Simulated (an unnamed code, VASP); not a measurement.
# Cross-check of ZnSe (Stilleite) between VASP and the unnamed code, part 3 of 3

Wanted: the spread between two codes on one cell, functional and k mesh. The cell is taken from a series of runs on this material, whose earlier steps may have relaxed, scaled, displaced or heated it; both programs get it as it stands.

VASP 6.6.1 and the unnamed code.

So far: Starting point; the unnamed code: zone-centre phonons, LDA; VASP: zone-centre phonons, LDA.

### Step 3. VASP: zone-centre phonons, LDA (continued)

Level of this step: LDA; plane waves and PAW (Zn, Se) (VASP).

Parts of OUTCAR (step 3):

```text
ion  position               nearest neighbor table
   1  0.000  0.000  0.000-   2 2.41   2 2.41   2 2.41   2 2.41
   2  0.250  0.250  0.250-   1 2.41   1 2.41   1 2.41   1 2.41

  LATTYP: Found a face centered cubic cell.
 ALAT       =     5.5666144852

 Subroutine GETGRP returns: Found 24 space group operations
 (whereof 24 operations were pure point group operations)

The static configuration has the point symmetry T_d .

 Found     29 irreducible k-points:

   k-points           NKPTS =     29   k-points in BZ     NKDIM =     29   number of bands    NBANDS=     15

   dimension x,y,z NGX =    30 NGY =   30 NGZ =   30
   dimension x,y,z NGXF=    60 NGYF=   60 NGZF=   60

   ENCUT  =  500.0 eV  36.75 Ry    6.06 a.u.   7.18  7.18  7.18*2*pi/ulx,y,z

   NELECT =      18.0000    total number of electrons

 k-points in reciprocal lattice and weights: Automatic mesh
   0.00000000  0.00000000  0.00000000       0.002
   0.12500000  0.00000000  0.00000000       0.016
   0.25000000  0.00000000  0.00000000       0.016
   0.37500000  0.00000000  0.00000000       0.016
   0.50000000  0.00000000  0.00000000       0.008
   0.12500000  0.12500000  0.00000000       0.012
   0.25000000  0.12500000  0.00000000       0.047
   0.37500000  0.12500000  0.00000000       0.047
   0.50000000  0.12500000  0.00000000       0.047
[...]
-0.37500000  0.50000000  0.12500000       0.023
  -0.25000000  0.50000000  0.25000000       0.012

 average (electrostatic) potential at core
       1 -37.8552       2 -61.8025

  Total        0.1084620      0.1084620      0.1084620      0.0000000      0.0000000      0.0000000
  in kB        4.0297183      4.0297183      4.0297183      0.0000000      0.0000000      0.0000000
  external PRESSURE =       4.0297183 kB  Pullay stress =       0.0000000 kB

  energy-cutoff  :      500.00
  volume of cell :       43.12
      direct lattice vectors                 reciprocal lattice vectors
     0.000000000  2.783307243  2.783307243    -0.179642403  0.179642403  0.179642403
     2.783307243  0.000000000  2.783307243     0.179642403 -0.179642403  0.179642403
     2.783307243  2.783307243  0.000000000     0.179642403  0.179642403 -0.179642403

 POSITION                                       TOTAL-FORCE (eV/Angst)
 -----------------------------------------------------------------------------------
      0.00000      0.00000      0.00000        -0.000000      0.000000      0.000000
      1.39165      1.39165      1.39165         0.000000     -0.000000     -0.000000
 -----------------------------------------------------------------------------------
    total drift:                               -0.000000     -0.000000      0.000000

 MACROSCOPIC STATIC DIELECTRIC TENSOR (including local field effects in DFT)
 ------------------------------------------------------
           8.068019     0.000000    -0.000000
           0.000000     8.068019     0.000000
           0.000000     0.000000     8.068019
 ------------------------------------------------------

 PIEZOELECTRIC TENSOR (including local field effects)  for field in x, y, z        (C/m^2)
          XX          YY          ZZ          XY          YZ          ZX
  --------------------------------------------------------------------------------
  x     0.00000     0.00000    -0.00000     0.00000    -0.70002     0.00000
  y     0.00000     0.00000     0.00000     0.00000     0.00000    -0.70002
  z    -0.00000    -0.00000     0.00000    -0.70002     0.00000     0.00000

 BORN EFFECTIVE CHARGES (including local field effects) (in |e|, cummulative output)
 ---------------------------------------------------------------------------------
 ion    1
    1     2.00393     0.00000     0.00000
    2     0.00000     2.00393     0.00000
    3    -0.00000     0.00000     2.00393
 ion    2
    1    -2.00393     0.00000     0.00000
    2    -0.00000    -2.00393    -0.00000
    3     0.00000     0.00000    -2.00393

 Eigenvectors and eigenvalues of the dynamical matrix
 ----------------------------------------------------

   1 f  =    6.584260 THz    41.370123 2PiTHz  219.627259 cm-1    27.230297 meV
             X         Y         Z           dx          dy          dz
      0.000000  0.000000  0.000000    -0.000000   -0.737507   -0.000000
      1.391654  1.391654  1.391654     0.000000    0.675339    0.000000

   2 f  =    6.584260 THz    41.370123 2PiTHz  219.627259 cm-1    27.230297 meV
             X         Y         Z           dx          dy          dz
      0.000000  0.000000  0.000000    -0.000000   -0.000000    0.737507
      1.391654  1.391654  1.391654    -0.000000   -0.000000   -0.675339

   3 f  =    6.584260 THz    41.370123 2PiTHz  219.627259 cm-1    27.230297 meV
             X         Y         Z           dx          dy          dz
      0.000000  0.000000  0.000000     0.737507    0.000000    0.000000
      1.391654  1.391654  1.391654    -0.675339    0.000000    0.000000

   4 f/i=    0.020409 THz     0.128236 2PiTHz    0.680784 cm-1     0.084406 meV
             X         Y         Z           dx          dy          dz
      0.000000  0.000000  0.000000     0.109311    0.281928   -0.603863
      1.391654  1.391654  1.391654     0.119373    0.307881   -0.659452

   5 f/i=    0.020409 THz     0.128236 2PiTHz    0.680784 cm-1     0.084406 meV
             X         Y         Z           dx          dy          dz
      0.000000  0.000000  0.000000     0.240987    0.553802    0.302179
      1.391654  1.391654  1.391654     0.263171    0.604782    0.329996

   6 f/i=    0.020409 THz     0.128236 2PiTHz    0.680784 cm-1     0.084406 meV
             X         Y         Z           dx          dy          dz
      0.000000  0.000000  0.000000    -0.621337    0.264392    0.010964
      1.391654  1.391654  1.391654    -0.678534    0.288731    0.011973

 MACROSCOPIC STATIC DIELECTRIC TENSOR IONIC CONTRIBUTION
 ------------------------------------------------------
           2.654258     0.000000    -0.000000
           0.000000     2.654258     0.000000
          -0.000000     0.000000     2.654258
 ------------------------------------------------------

 ELASTIC MODULI CONTR FROM IONIC RELAXATION (kBar)
 Direction    XX          YY          ZZ          XY          YZ          ZX
 --------------------------------------------------------------------------------
 XX          -0.0000     -0.0000     -0.0000      0.0000      0.0000     -0.0000
 YY          -0.0000     -0.0000     -0.0000      0.0000      0.0000     -0.0000
 ZZ          -0.0000     -0.0000     -0.0000      0.0000      0.0000     -0.0000
 XY           0.0000      0.0000      0.0000   -233.0951      0.0000      0.0000
 YZ           0.0000      0.0000      0.0000      0.0000   -233.0951      0.0000
 ZX          -0.0000     -0.0000     -0.0000      0.0000      0.0000   -233.0951
 --------------------------------------------------------------------------------

 PIEZOELECTRIC TENSOR IONIC CONTR  for field in x, y, z        (C/m^2)
          XX          YY          ZZ          XY          YZ          ZX
  --------------------------------------------------------------------------------
  x    -0.00000    -0.00000    -0.00000     0.00000     0.74013     0.00000
  y     0.00000     0.00000     0.00000     0.00000     0.00000     0.74013
  z    -0.00000    -0.00000    -0.00000     0.74013    -0.00000     0.00000
```

The dielectric response converges more slowly with the mesh than energies do, so tensor and charges may still move on a finer one.

### Step 4. Comparison

Known differences besides the potentials themselves: the two LDA forms differ slightly; fixed occupations in the unnamed code, narrow Gaussian smearing in VASP; VASP's response is taken on the typed mesh, the unnamed code refines its own for the field response alone; the data sets hold 36 valence electrons in the unnamed code (on norm-conserving files, of PseudoDojo where its log says so) and 18 in VASP; the cutoff is 1061.24 eV in the unnamed code and 500 eV in VASP; VASP's log shows a relativistic correction to its local exchange, the unnamed code's none; the unnamed code's log warns that its cutoff lies below the recommended one. Total energies have different zeros and are not compared.

The two programs side by side:

```
                                     quantity  unnamed  VASP  difference
                                        ε∞ xx    7.52   8.07     -6.76 %
                                        ε∞ yy    7.52   8.07     -6.76 %
                                        ε∞ zz    7.52   8.07     -6.76 %
Born charge of Zn1 (mean of the diagonal) (e)    1.97   2.00       -0.04
Born charge of Se2 (mean of the diagonal) (e)   -1.97  -2.00       +0.04
                   optical mode 1 to 3 (cm⁻¹)   218.7  219.6     -0.44 %
```

Modes are paired by rising frequency, not by their patterns, so a pair may set unlike modes beside each other; they are those without the splitting of longitudinal modes.

### Step 5. What came out

| Quantity | Value |
| --- | --- |
| difference in ε∞ xx (zone-centre phonons, LDA) | -6.8 % |

The difference in ε∞ xx is -6.8 % (zone-centre phonons, LDA), beyond the 5 % picked in this series as the mark of a large difference. The data sets hold unlike numbers of valence electrons (36 in the unnamed code and 18 in VASP), so part of the differences comes from the potentials. The unnamed code's own log doubts the convergence of its zone-centre phonons, LDA run, which may account for the difference. How closely two codes agree says nothing of how well the functional describes the real material.

Wall times of the underlying runs (LDA, ZnSe, 2 atoms, k-mesh 8×8×8), on shared hosts:

| program | run | cutoff | hardware | wall time |
| --- | --- | --- | --- | --- |
| VASP | DFPT phonons and dielectric response | 500 eV | 2 MPI ranks of Intel Xeon Platinum 8488C (Sapphire Rapids) | not given |
| unnamed code | DFPT phonons | 1061.2 eV | 4 threads of Arm Neoverse V1 | 68 s |

### A fault in the set-up: too coarse a k mesh for the dielectric tensor

The dielectric tensor of VASP's phonon run of ZnSe at LDA comes from a 8×8×8 mesh. It converges far more slowly with the k mesh than the energy does, because the transitions with the least energy weigh most and often lie in a small part of the zone. VASP doesn't warn of that, so only denser meshes can show it.

The rerun has a denser mesh (without the modes, to save time). Changes to INCAR:

```diff
-IBRION = 8
-KPAR = 2
+KPAR = 8
```

KPOINTS:

```
Automatic mesh
0
Gamma
24 24 24
0 0 0
```

KPAR shares the k points among the ranks. The runs side by side:

| run | k mesh | ε∞ xx | Born charge xx of the first Zn (e) | Born charge xx of the first Se (e) |
| --- | --- | --- | --- | --- |
| first run | 8×8×8 | 8.068 | 2.004 | -2.004 |
| the same again | 8×8×8 | 8.068 | 2.004 | -2.004 |
| test | 12×12×12 | 7.520 | 1.969 | -1.969 |
| test | 16×16×16 | 7.439 | 1.966 | -1.966 |
| rerun | 24×24×24 | 7.419 | 1.965 | -1.965 |

The last two rows agree within 0.021 in ε∞ and 0.001 e, so these results are converged in this setting to about that. The first run was on 2 MPI ranks of Intel Xeon Platinum 8488C (Sapphire Rapids), shared host. The new runs used another build of VASP 6.6.1, on 8 MPI ranks of AMD EPYC (Zen 3) in a virtual machine, shared host.

ε∞ xx goes from 8.068 to 7.419 (-8.0 %). The new values replace the first ones. The other numbers above are still those of the first settings.

Beside the unnamed code, whose run is unchanged and keeps its own mesh (differences are the unnamed code less VASP):

| quantity | unnamed code | VASP, first | VASP, rerun | difference, first | difference, rerun |
| --- | --- | --- | --- | --- | --- |
| ε∞ xx | 7.522 | 8.068 | 7.419 | -0.546 | +0.103 |
| mean Born charge of the first Zn (e) | 1.966 | 2.004 | 1.965 | -0.038 | +0.001 |
| mean Born charge of the first Se (e) | -1.966 | -2.004 | -1.965 | +0.038 | -0.001 |

The rerun lies closer to the unnamed code in every row, so VASP's set-up was at least part of the first difference there.

[Lines on the potential files, build, host, timing and source positions are cut from VASP's logs without a mark.]

[Logs are printed without paths, hosts, clocks, repeated set-up lines and the standing remarks that a program may print on its own settings, such as how far it seeks lower states.]

[Hosts, paths, dates, database ids (printed as entryN), source tags and the programs' standing remarks are cut or masked in the printed files.]
